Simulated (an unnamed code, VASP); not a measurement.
**One calculation of MgO, two programs**

```
Mg O
1.0
     3.49192    0.00000    0.00000
    -1.74596    3.02409    0.00000
     0.00000    0.00000    4.47122
Mg O
2 2
Direct
  0.33333 0.66667 0.00216
  0.66667 0.33333 0.50216
  0.33333 0.66667 0.40244
  0.66667 0.33333 0.90244
```

Alike in both runs: task single point; functional LDA; k mesh 9 × 9 × 6; occupations gaussian, width 0.05 eV; no spin polarisation.

```csv
,VASP,unnamed code
version,VASP 6.6.1,unnamed code
potentials or method,"VASP PAW LDA potentials, release 64 (Mg_sv, O), cutoff 600 eV","scalar-relativistic, plane waves, PAW"
valence electrons in the cell,32,32
```

The unnamed code gave:

```
gap on the k mesh at the Fermi level (eV) : 3.19
least direct gap on the mesh (eV)         : 3.19
rms of the force components (eV/Å)        : 1.458
```

Question: Estimate VASP's values.

Answer: gap on the k mesh at the Fermi level (eV): 3.20; least direct gap on the mesh (eV): 3.20; rms of the force components (eV/Å): 1.505.

LDA's correlation is that of Perdew and Zunger in VASP and of Perdew and Wang (1992) in the unnamed code. Atom by atom the forces differ by 0.047 eV/Å (rms over components).

Noted on VASP's run: the cutoff is short for stress, so the pressure is rough.

A second look at the settings:

A setting needs another look in the VASP run above. ENCUT = 600 eV leaves little margin over the default cutoff (ENMAX) of the Mg_sv potential. An incomplete basis shows most in the stress, where it acts as a false pressure (Pulay stress), and so also in a relaxed cell. The usual choice for stresses is about 1.3 times the largest ENMAX.

The run was repeated with this line in the INCAR, all else as before:

```
ENCUT = 650
```

|  | first run | second run |
| --- | --- | --- |
| pressure (GPa) | -0.87 | -1.17 |
| gap on the k mesh (eV) | 3.20 | 3.20 |
| largest force on an atom (eV/Å) | 2.607 | 2.608 |

With the change the pressure falls by 0.30 GPa. As far as this setting goes, the second run's values are the better ones. The other settings and the input cell are as before, and weren't tested.

Both runs used VASP 6.6.1, the later one in a build with local bug fixes that don't change this comparison.

The programs were launched with these commands:

- VASP: `mpirun -np 1 vasp_std > vasp.out`
- unnamed code: `dft run input.yaml --threads 1 --pin off --max-ram 1228MiB --backend cpu --events-out ev --progress --plain --runs-dir out`
